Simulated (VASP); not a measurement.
Runs of VASP 6.6.1 on Rh (an interface model). The cell holds a interface, 12 atoms: a = 2.708 Å, b = 2.708 Å, c = 26.549 Å, α = 90.00°, β = 90.00°, γ = 120.00°. The cell was built by a generator and needn't be a form met in nature.

| task | level | cell | k mesh | smearing | mesh quality | gap on the mesh (eV) | pressure (GPa) | largest force (eV/Å) |
| --- | --- | --- | --- | --- | --- | --- | --- | --- |
| single point | PBE | P6_3/mmc, 14.05 Å³/atom | 20 × 20 × 3 | methfessel-paxton 0.1 eV | not flagged | none | 0.1 | 0.01 |
| single point | PBE | P6_3/mmc, 14.05 Å³/atom | 29 × 29 × 5 | methfessel-paxton 0.1 eV | not flagged | none | 0.1 | - |
| single point | PBE+D3(BJ) | P6_3/mmc, 14.05 Å³/atom | 20 × 20 × 3 | methfessel-paxton 0.1 eV | not flagged | none | (a) | 0.01 |
| single point | PBE | P6_3/mmc, 14.05 Å³/atom | 20 × 20 × 3 | gaussian 0.6 eV | not flagged | none | (b) | 0.08 |
| single point | PBE | P6_3/mmc, 14.05 Å³/atom | 6 × 6 × 1 | methfessel-paxton 0.1 eV | coarse | none | 0.6 | 0.03 |
| relaxation of cell and atoms | PBE | relaxed | 20 × 20 × 3 | methfessel-paxton 0.1 eV | not flagged | none | 0.1 | 0.01 |

Alike in all rows: potentials or basis VASP PAW PBE potentials, release 64 (Rh_pv); no spin polarisation; cutoff (eV) 520.

Question: Estimate the missing entries.

Answer: (a) -7.4; (b) 2.7.

Caveats: some runs use coarse meshes.

A k mesh can miss the band edges, and the runs leave out spin-orbit coupling on Rh.

A gap of «none» marks a metal or a gap under the smearing width.

Wall-clock times with 12 atoms in the input: PBE+D3(BJ) single point, 7.5 min; PBE single point (4 runs), 60 s to 22 min each; PBE cell relaxation, 28 min. They ran on 4 MPI ranks of Intel Xeon Platinum 8375C (Ice Lake). Launch command: `mpirun -np 4 vasp_std > vasp.out`. This isn't a like-for-like benchmark. The hosts were shared, so the times are rough.

Follow-up:

There is a warning in the output of one of the VASP runs behind these results (Rh, PBE, 20×20×3 mesh):

```
Your highest band is occupied at some k-points! Unless you are
performing a calculation for an insulator or semiconductor, without
unoccupied bands, you have included TOO FEW BANDS!! Please increase
the parameter NBANDS in file INCAR to ensure that the highest band
is unoccupied at all k-points. It is always recommended to include
a few unoccupied bands to accelerate the convergence of
molecular-dynamics runs (even for insulators or semiconductors),
since the presence of unoccupied bands improves wavefunction
prediction and helps to suppress 'band-crossings'.
```

With 108 bands the highest one wasn't always empty. A run without an empty band can't tell whether further states should be occupied, and if they should, its results are off.

So the calculation was run again with this line in the INCAR, and nothing else changed:

```
NBANDS = 152
```

The warning no longer appears.

|  | first run | second run |
| --- | --- | --- |
| pressure (GPa) | 2.72 | 2.72 |

Here the values hardly move, which could only be known by checking.

Both runs used VASP 6.6.1, the later one in a build with local bug fixes. The second took 30 min on one core of an Intel Xeon 6975P-C, on a shared host.
